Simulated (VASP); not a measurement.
# GW on CaO (Lime), part 4 of 5

Aim: the quasiparticle gap of CaO (Lime), and what it costs to get it. The cell is of the rock-salt type, one of the forms listed for this formula. The start is a cell from a database of measured crystal structures.

VASP 6.6.1, plane waves and PAW; the level of theory is named at each step.

So far, quasiparticle gap on the mesh (eV): step 4 (evGW0, evGW0 on PBE) 6.45; step 5 (evGW, evGW on PBE) 7.27. Also gap on the k-mesh (eV): step 3 (empty bands, functional PBE) 3.65.

### 6. QPGW0

This step: QPGW0 on PBE; plane waves and PAW (Ca_sv_GW, O_GW) (VASP 6.6.1).

Here the orbitals are updated too, by diagonalising a Hermitian self-energy in the bands up to NBANDSGW.

Contents of INCAR:

```
SYSTEM = CaO
PREC = Accurate
ENCUT = 440
ISMEAR = 0
SIGMA = 0.01
LREAL = .FALSE.
GGA = PE
NBANDS = 184
ALGO = QPGW0
NELMGW = 4
ENCUTGW = 200
NOMEGA = 64
PRECFOCK = Fast
NBANDSGW = 24
LWAVE = .FALSE.
LCHARG = .FALSE.
```

Contents of POSCAR:

```
CaO
1.0
    0.0000000000      2.4065000000      2.4065000000
    2.4065000000      0.0000000000      2.4065000000
    2.4065000000      2.4065000000      0.0000000000
Ca O
1 1
Direct
    0.0000000000      0.0000000000      0.0000000000
    0.5000000000      0.5000000000      0.5000000000
```

Contents of KPOINTS:

```
Automatic mesh
0
Gamma
4 4 4
0 0 0
```

The projector-augmented-wave data sets are Ca_sv_GW and O_GW (PBE family, release 64).

On the command line:

```
> mpirun -np 8 vasp_std
```

The program printed:

```text
[banner, memory and clock lines left out]
running    8 mpi-ranks, on    1 nodes
 distrk:  each k-point on    8 cores,    1 groups
 distr:  one band on    1 cores,    8 groups

 POSCAR found type information on POSCAR CaO
 POSCAR found :  2 types and       2 ions
 [... a notice as in an earlier step ...]

 [... a notice as in an earlier step ...]

 LDA part: xc-table for (Slater+PW92), standard interpolation
 found WAVECAR, reading the header
 POSCAR, INCAR and KPOINTS ok, starting setup
 FFT: planning ... GRIDC
 FFT: planning ... GRID_SOFT
 FFT: planning ... GRID
 reading WAVECAR
 the WAVECAR file was read successfully
 initial charge from wavefunction
 available memory per node:    140.74 GB, setting MAXMEM to    144118

 The Fermi energy was updated, please check that it is located mid-gap
 values below the HOMO (VB) or above the LUMO (CB) will cause erroneous energies
 E-fermi :   6.4197

 calculate exact exchange contribution
 the WAVEDER file was read successfully
energies w=
    0.000    0.000    0.980    0.000    1.957    0.000    2.930    0.000
    3.897    0.000    4.856    0.000    5.805    0.000    6.743    0.000
    7.669    0.000    8.583    0.000    9.485    0.000   10.374    0.000
   11.251    0.000   12.116    0.000   12.971    0.000   13.815    0.000
   14.651    0.000   15.479    0.000   16.300    0.000   17.117    0.000
   17.931    0.000   18.743    0.000   19.555    0.000   20.370    0.000
   21.188    0.000   22.013    0.000   22.846    0.000   23.690    0.000
   24.547    0.000   25.420    0.000   26.312    0.000   27.226    0.000
   28.166    0.000   29.135    0.000   30.139    0.000   31.181    0.000
   32.267    0.000   33.404    0.000   34.598    0.000   35.858    0.000
   37.192    0.000   38.611    0.000   40.130    0.000   41.760    0.000
   43.522    0.000   45.435    0.000   47.524    0.000   49.822    0.000
   52.365    0.000   55.201    0.000   58.389    0.000   62.004    0.000
   66.145    0.000   70.940    0.000   76.563    0.000   83.252    0.000
   91.343    0.000  101.330    0.000  113.963    0.000  130.438    0.000
  152.801    0.000  184.843    0.000  234.487    0.000  321.521    0.000
 responsefunction array rank=     192
 LDA part: xc-table for (Slater+PW92), standard interpolation

 min. memory requirement per mpi rank    162.7 MB, per node   1301.5 MB

 allocating   8 responsefunctions rank=   192
 shmem allocating  64 responsefunctions rank=   192
 response function shared by NCSHMEM nodes    1
 Doing            8  frequencies on each core in blocks of           64
NQ=   1    0.0000    0.0000    0.0000,
|.........|.........|.........|.........|.........|.........|.........|.........
 performed        250000 updates of chi_q(r,r)
[... 26 lines left out ...]
|.........|.........|.........|.........|.........|.........|.........|.........
 performed       3954000 updates of chi_q(r,r)
 total number of BLAS operations       1024.15 Gflops
 resolving degeneracies of screened two electron integrals

 calculate QP shifts <psi_nk| G(iteration)W_0 |psi_nk>: iteration 1

 QP shifts <psi_nk| G(iteration)W_0 |psi_nk>: iteration 1
 NQ=           1  operations          48
 NQ=           2  operations           6
 NQ=           3  operations          12
 NQ=           4  operations           8
 NQ=           5  operations           2
 NQ=           6  operations           4
 NQ=           7  operations          16
 NQ=           8  operations           8
 allocating   8 responsefunctions rank=   192
 shmem allocating  64 responsefunctions rank=   192
 response function shared by NCSHMEM nodes    1
 Doing            8  frequencies on each core in blocks of           64
NQ=   1    0.0000    0.0000    0.0000,
|.........|.........|.........|.........|.........|.........|.........|.........
 performed        250000 updates of chi_q(r,r)
[... 26 lines left out ...]
|.........|.........|.........|.........|.........|.........|.........|.........
 performed       3954000 updates of chi_q(r,r)
 total number of BLAS operations       1024.15 Gflops
 resolving degeneracies of screened two electron integrals

 QP shifts <psi_nk| G(iteration)W_0 |psi_nk>: iteration 2
 NQ=           1  operations          48
 NQ=           2  operations           6
 NQ=           3  operations          12
 NQ=           4  operations           8
 NQ=           5  operations           2
 NQ=           6  operations           4
 NQ=           7  operations          16
 NQ=           8  operations           8
 allocating   8 responsefunctions rank=   192
 shmem allocating  64 responsefunctions rank=   192
 response function shared by NCSHMEM nodes    1
 Doing            8  frequencies on each core in blocks of           64
NQ=   1    0.0000    0.0000    0.0000,
|.........|.........|.........|.........|.........|.........|.........|.........
 performed        250000 updates of chi_q(r,r)
[... 3 lines left out ...]
 performed        818000 updates of chi_q(r,r)
 total number of BLAS operations        199.89 Gflops
NQ=   3    0.5000    0.0000    0.0000,
|.........|.........|.........|.........|.........|.........|.........|.........
 performed       1227000 updates of chi_q(r,r)
 total number of BLAS operations        306.13 Gflops
NQ=   4    0.2500    0.2500    0.0000,
|.........|.........|.........|.........|.........|.........|.........|.........
 performed       1734000 updates of chi_q(r,r)
 total number of BLAS operations        434.64 Gflops
NQ=   5    0.5000    0.2500    0.0000,
|.........|.........|.........|.........|.........|.........|.........|.........
 performed       2444000 updates of chi_q(r,r)
 total number of BLAS operations        626.98 Gflops
NQ=   6   -0.2500    0.2500    0.0000,
|.........|.........|.........|.........|.........|.........|.........|.........
 performed       3065000 updates of chi_q(r,r)
 total number of BLAS operations        788.16 Gflops
NQ=   7    0.5000    0.5000    0.0000,
|.........|.........|.........|.........|.........|.........|.........|.........
 performed       3439000 updates of chi_q(r,r)
 total number of BLAS operations        896.32 Gflops
NQ=   8   -0.2500    0.5000    0.2500,
|.........|.........|.........|.........|.........|.........|.........|.........
 performed       3954000 updates of chi_q(r,r)
 total number of BLAS operations       1024.15 Gflops
 resolving degeneracies of screened two electron integrals

 QP shifts <psi_nk| G(iteration)W_0 |psi_nk>: iteration 3
 NQ=           1  operations          48
 NQ=           2  operations           6
 NQ=           3  operations          12
 NQ=           4  operations           8
 NQ=           5  operations           2
 NQ=           6  operations           4
 NQ=           7  operations          16
 NQ=           8  operations           8
 allocating   8 responsefunctions rank=   192
 shmem allocating  64 responsefunctions rank=   192
 response function shared by NCSHMEM nodes    1
 Doing            8  frequencies on each core in blocks of           64
NQ=   1    0.0000    0.0000    0.0000,
|.........|.........|.........|.........|.........|.........|.........|.........
 performed        250000 updates of chi_q(r,r)
 total number of BLAS operations         57.32 Gflops
NQ=   2    0.2500    0.0000    0.0000,
|.........|.........|.........|.........|.........|.........|.........|.........
 performed        818000 updates of chi_q(r,r)
 total number of BLAS operations        199.89 Gflops
NQ=   3    0.5000    0.0000    0.0000,
|.........|.........|.........|.........|.........|.........|.........|.........
 performed       1227000 updates of chi_q(r,r)
 total number of BLAS operations        306.13 Gflops
NQ=   4    0.2500    0.2500    0.0000,
|.........|.........|.........|.........|.........|.........|.........|.........
 performed       1734000 updates of chi_q(r,r)
 total number of BLAS operations        434.64 Gflops
NQ=   5    0.5000    0.2500    0.0000,
|.........|.........|.........|.........|.........|.........|.........|.........
 performed       2444000 updates of chi_q(r,r)
 total number of BLAS operations        626.98 Gflops
NQ=   6   -0.2500    0.2500    0.0000,
|.........|.........|.........|.........|.........|.........|.........|.........
 performed       3065000 updates of chi_q(r,r)
 total number of BLAS operations        788.16 Gflops
NQ=   7    0.5000    0.5000    0.0000,
|.........|.........|.........|.........|.........|.........|.........|.........
 performed       3439000 updates of chi_q(r,r)
 total number of BLAS operations        896.32 Gflops
NQ=   8   -0.2500    0.5000    0.2500,
|.........|.........|.........|.........|.........|.........|.........|.........
 performed       3954000 updates of chi_q(r,r)
 total number of BLAS operations       1024.15 Gflops
 resolving degeneracies of screened two electron integrals

 QP shifts <psi_nk| G(iteration)W_0 |psi_nk>: iteration 4
 NQ=           1  operations          48
 NQ=           2  operations           6
 NQ=           3  operations          12
 NQ=           4  operations           8
 NQ=           5  operations           2
 NQ=           6  operations           4
 NQ=           7  operations          16
 NQ=           8  operations           8
 entering main loop
```

Elapsed: 1.9 min, on 8 MPI ranks of Intel Xeon Platinum 8559C (Emerald Rapids), shared host; peak memory 2 GiB.

From OUTCAR (step 6):

```text
   NELECT =      16.0000    total number of electrons

 E-fermi :   6.4197

 QP shifts <psi_nk| G(iteration)W_0 |psi_nk>: iteration 1
 k-point   1 :       0.0000    0.0000    0.0000
  band No. DFT-energies  QP-energies  QP-e(diag)   sigma(DFT)    Z            occupation
    ...
      5     -10.9170     -12.7786     -12.7465     -13.7320       0.6499       2.0000
      6       4.5962       3.5632       3.5615       3.2093       0.7461       2.0000
      7       4.5962       3.5632       3.5615       3.2093       0.7461       2.0000
      8       4.5962       3.5632       3.5615       3.2093       0.7461       2.0000
      9       9.2893       9.9021       9.8942      10.0292       0.8175       0.0000
     10      10.8145      12.3963      12.6847      13.1569       0.7984       0.0000
     11      10.8145      12.3963      12.6847      13.1569       0.7984       0.0000
     12      10.8145      12.3963      12.6847      13.1569       0.7984       0.0000
    ...

     24      32.5310      32.5310      32.5310      32.5310       1.0000       0.0000

 k-point   2 :       0.2500    0.0000    0.0000
  band No. DFT-energies  QP-energies  QP-e(diag)   sigma(DFT)    Z            occupation
    ...
      5     -10.2655     -12.2231     -12.1826     -13.1435       0.6661       2.0000
      6       3.0737       1.8340       1.8645       1.4417       0.7409       2.0000
      7       3.9443       2.8356       2.8875       2.5234       0.7437       2.0000
      8       3.9443       2.8356       2.8875       2.5234       0.7437       2.0000
      9      10.8366      11.9734      12.4159      12.8147       0.7984       0.0000
     10      11.4207      12.4864      12.2757      12.4973       0.7942       0.0000
     11      11.7621      13.6734      13.8140      14.3684       0.7873       0.0000
     12      11.7621      13.6734      13.8140      14.3684       0.7873       0.0000
    ...

     24      36.2135      36.2135      36.2135      36.2135       1.0000       0.0000

 QP shifts <psi_nk| G(iteration)W_0 |psi_nk>: iteration 2
 k-point   1 :       0.0000    0.0000    0.0000
  band No. DFT-energies  QP-energies  QP-e(diag)   sigma(DFT)    Z            occupation
    ...
      5     -12.7786     -13.4631     -13.4570     -13.8325       0.6437       2.0000
      6       3.5632       3.1479       3.1463       3.0083       0.7513       2.0000
      7       3.5632       3.1479       3.1463       3.0083       0.7513       2.0000
      8       3.5632       3.1479       3.1463       3.0083       0.7513       2.0000
      9       9.9021       9.9165       9.9043       9.9048       0.8214       0.0000
     10      12.3963      12.7367      12.7555      12.8400       0.8096       0.0000
     11      12.3963      12.7367      12.7555      12.8400       0.8096       0.0000
     12      12.3963      12.7367      12.7555      12.8400       0.8096       0.0000
    ...

 QP shifts <psi_nk| G(iteration)W_0 |psi_nk>: iteration 3
 k-point   1 :       0.0000    0.0000    0.0000
  band No. DFT-energies  QP-energies  QP-e(diag)   sigma(DFT)    Z            occupation
    ...
      5     -13.4631     -13.8002     -13.7969     -13.9813       0.6440       2.0000
      6       3.1479       2.8909       2.8889       2.8029       0.7506       2.0000
      7       3.1479       2.8909       2.8889       2.8029       0.7506       2.0000
      8       3.1479       2.8909       2.8889       2.8029       0.7506       2.0000
      9       9.9165       9.8944       9.8807       9.8729       0.8213       0.0000
     10      12.7367      12.7935      12.7967      12.8116       0.8014       0.0000
     11      12.7367      12.7935      12.7967      12.8116       0.8014       0.0000
     12      12.7367      12.7935      12.7967      12.8116       0.8014       0.0000
    ...

 QP shifts <psi_nk| G(iteration)W_0 |psi_nk>: iteration 4
 k-point   1 :       0.0000    0.0000    0.0000
  band No. DFT-energies  QP-energies  QP-e(diag)   sigma(DFT)    Z            occupation
    ...
      5     -13.8002     -13.9264     -13.9225     -13.9896       0.6456       2.0000
      6       2.8909       2.8034       2.8014       2.7708       0.7454       2.0000
      7       2.8909       2.8034       2.8014       2.7708       0.7454       2.0000
      8       2.8909       2.8034       2.8014       2.7708       0.7454       2.0000
      9       9.8944       9.9035       9.8908       9.8900       0.8223       0.0000
     10      12.7935      12.7907      12.7929      12.7928       0.8012       0.0000
     11      12.7935      12.7907      12.7929      12.7928       0.8012       0.0000
     12      12.7935      12.7907      12.7929      12.7928       0.8012       0.0000
    ...

[... 16 parts as in an earlier step ...]

[... 29 further parts left out ...]
```

Numbers from this step:

```yaml
quasiparticle_gap_on_the_mesh: 6.661 eV
smallest_direct_quasiparticle_gap_on_the_mesh: 7.100 eV
```

QP gap by iteration, by row:

| iteration | gap (eV) | direct gap (eV) |
| --- | --- | --- |
| 1 | 5.857 | 6.339 |
| 2 | 6.238 | 6.733 |
| 3 | 6.549 | 7.003 |
| 4 | 6.661 | 7.1 |

GW takes the gap from 3.647 to 6.661 eV. That is +213 meV against evGW0 on PBE. The last pass still moved it by +112 meV. The value holds for 184 bands, ENCUTGW = 200 eV and this mesh, and isn't shown to be converged in them.

### 7. Orbitals for another starting point

This step: PBE; plane waves and PAW (Ca_sv_GW, O_GW) (VASP 6.6.1).

A hybrid converges faster from good orbitals, so a cheap PBE run writes WAVECAR first.

Contents of INCAR:

```
SYSTEM = CaO
PREC = Accurate
ENCUT = 440
EDIFF = 1E-05
NELM = 100
ISMEAR = 0
SIGMA = 0.01
LREAL = .FALSE.
ALGO = Normal
GGA = PE
NBANDS = 14
LORBIT = 11
LWAVE = .TRUE.
LCHARG = .FALSE.
KPAR = 8
```

POSCAR is that of step 6.

KPOINTS is that of step 6.

On the command line:

```
> mpirun -np 8 vasp_std
```

The program printed:

```text
[banner, memory and clock lines left out]
running    8 mpi-ranks, on    1 nodes
 distrk:  each k-point on    1 cores,    8 groups
 distr:  one band on    1 cores,    1 groups

 POSCAR found type information on POSCAR CaO
 POSCAR found :  2 types and       2 ions
 [... a notice as in an earlier step ...]

 LDA part: xc-table for (Slater+PW92), standard interpolation
 POSCAR, INCAR and KPOINTS ok, starting setup
 FFT: planning ... GRIDC
 FFT: planning ... GRID_SOFT
 FFT: planning ... GRID
 WAVECAR not read
 entering main loop
       N       E                     dE             d eps       ncg     rms          rms(c)
[... 11 cycles as in an earlier step ...]
DAV:  12    -0.177680603432E+02   -0.21839E-04   -0.53539E-05   286   0.929E-02    0.255E-02
DAV:  13    -0.177680598715E+02    0.47169E-06   -0.29516E-06   118   0.390E-02
   1 F= -.17768060E+02 E0= -.17768060E+02  d E =-.895952E-39
 writing wavefunctions
```

Wall time 1.6 s (8 MPI ranks); peak memory 1 GiB.

OUTCAR, selected parts (step 7):

```text
   NELECT =      16.0000    total number of electrons

 E-fermi :   4.6867

 k-point     1 :       0.0000    0.0000    0.0000
  band No.  band energies     occupation
    ...
      4     -13.8338      2.00000
      5     -10.9170      2.00000
      6       4.5963      2.00000
      7       4.5963      2.00000
      8       4.5963      2.00000
      9       9.2890      0.00000
     10      10.8139      0.00000
     11      10.8139      0.00000
     12      10.8139      0.00000
     13      12.3068      0.00000
    ...

  Total       -0.2847426     -0.2847426     -0.2847426     -0.0000000     -0.0000000      0.0000000
  in kB      -16.3672377    -16.3672377    -16.3672377     -0.0000000     -0.0000000      0.0000000
  external PRESSURE =     -16.3672377 kB  Pullay stress =       0.0000000 kB

 POSITION                                       TOTAL-FORCE (eV/Angst)
 -----------------------------------------------------------------------------------
      0.00000      0.00000      0.00000         0.000000     -0.000000     -0.000000
      2.40650      2.40650      2.40650        -0.000000      0.000000      0.000000
 -----------------------------------------------------------------------------------
    total drift:                                0.000000     -0.000000     -0.000000

  FREE ENERGIE OF THE ION-ELECTRON SYSTEM (eV)
  ---------------------------------------------------
  free  energy   TOTEN  =       -17.7680598715 eV

  energy  without entropy=      -17.7680598715  energy(sigma->0) =      -17.76805987

[... 9 parts as in an earlier step ...]

[... 8 further parts left out ...]
```

Numbers from this step:

```
pressure          : -1.637 GPa
gap on the k-mesh : 3.646 eV
```

The run ends at a pressure of -1.64 GPa.

### Correction: the frequency grid was too coarse

The main run discussed here is shown in an earlier part, not in this one.

VASP gave no warning about it, but the frequency grid of the run of evGW0 on PBE for CaO with 184 bands and a gap of 6.448 eV is coarse. With NOMEGA = 64 and the range left to VASP, the grid reaches 322 eV, and near 10 eV its points lie 0.89 eV apart. Unless CSHIFT is set, fewer frequencies also mean a wider broadening of the response, and a wide broadening shifts the quasiparticle levels.

The cure is more frequencies, with the end of the grid's dense part (OMEGAMAX) set by hand. CSHIFT is fixed as well, or the broadening would change with every grid. After a fresh ground state and empty bands, the GW step runs with these changes:

```diff
-NOMEGA = 64
+NOMEGA = 384
+MAXMEM = 1400
+OMEGAMAX = 30
+CSHIFT = 0.2
```

MAXMEM only caps each rank's memory. Started by `mpirun -np 8 vasp_std`, it gives these band edges in OUTCAR:

```text
 k-point   1 :       0.0000    0.0000    0.0000
  band No. old QP-enery  QP-energies   sigma(KS)   T+V_ion+V_H  V^pw_x(r,r')   Z            occupation Imag(sigma)
    ...
      8       3.3031       3.2924     -20.4536      23.7424     -24.4870       0.7482       2.0000       0.0408
    ...
 k-point   7 :       0.5000    0.5000    0.0000
  band No. old QP-enery  QP-energies   sigma(KS)   T+V_ion+V_H  V^pw_x(r,r')   Z            occupation Imag(sigma)
    ...
      9       9.6968       9.7012      -9.8036      19.5056      -5.5867       0.8300       0.0000      -0.0390
```

All runs of the test:

| run | NOMEGA | OMEGAMAX (eV) | CSHIFT (eV) | spacing near 10 eV (eV) | gap (eV) | wall time |
| --- | --- | --- | --- | --- | --- | --- |
| first run | 64 | default | default | 0.89 | 6.448 | 47 s |
| the same again | 64 | default | default | 0.89 | 6.448 | 79 s |
| test | 192 | 30 | 0.4 | 0.30 | 6.432 | 1.8 min |
| test | 192 | 30 | 0.2 | 0.30 | 6.416 | 1.7 min |
| rerun | 384 | 30 | 0.2 | 0.15 | 6.409 | 2.7 min |

Doubling the grid from 192 to 384 points moves the gap by 7 meV. Halving the broadening from 0.4 to 0.2 eV moves it by 16 meV. That leaves about 0.02 eV of doubt from the frequency integration. The first run was on 8 MPI ranks of Intel Xeon Platinum 8559C (Emerald Rapids), shared host. The new runs used another build of VASP 6.6.1, on 8 MPI ranks of AMD EPYC (Zen 4) in a virtual machine, shared host.

Each of these GW runs was repeated in this way:

| run | first gap (eV) | rerun (eV) | change (eV) | direct gap (eV) | NOMEGA | last doubling (eV) | wall time, on various hosts |
| --- | --- | --- | --- | --- | --- | --- | --- |
| evGW0 on PBE | 6.448 | 6.409 | -0.039 | 6.757 → 6.720 | 64 → 384 | -0.007 | 47 s (8 ranks) → 2.7 min (8 ranks) |
| evGW on PBE | 7.274 | 7.255 | -0.018 | 7.548 → 7.527 | 64 → 384 | -0.009 | 40 s (8 ranks) → 3.2 min (8 ranks) |
| QPGW0 on PBE (step 6) | 6.661 | 6.629 | -0.032 | 7.100 → 7.074 | 64 → 768 (with CSHIFT = 0.4) | 0.000 | 1.9 min (8 ranks) → 9.2 min (8 ranks) |

The gaps move by -0.039 to -0.018 eV. The reruns' values replace the first ones, but for the doubts below. Anything else that rests on VASP's first quasiparticle levels still carries the first grid's error. Convergence in the bands, the response cutoff and the k mesh is a separate matter, which this test doesn't settle.

- EvGW on PBE. The last of its 4 passes still moves the gap by 0.10 eV, so it hasn't reached self-consistency.
- QPGW0 on PBE (step 6). Iterated levels are sensitive to grid and broadening: over the finer runs of its series the gap ranges from 6.63 to 6.70 eV and the direct gap from 7.07 to 7.13 eV, so the rerun's is at least that uncertain. The last of its 4 passes still moves the gap by 0.10 eV, so it hasn't reached self-consistency.

(Continued in part 5 of 5.)

[Lines on the potential files, build, host, timing and source positions are cut from VASP's logs without a mark.]

[Logs are printed without paths, hosts, clocks, repeated set-up lines and the standing remarks that a program may print on its own settings, such as how far it seeks lower states.]

[Hosts, paths, dates, database ids (printed as entryN), source tags and the programs' standing remarks are cut or masked in the printed files.]

[Pressures printed for these runs are not shown converged in the cutoff: they can be off by several GPa and have the wrong sign.]
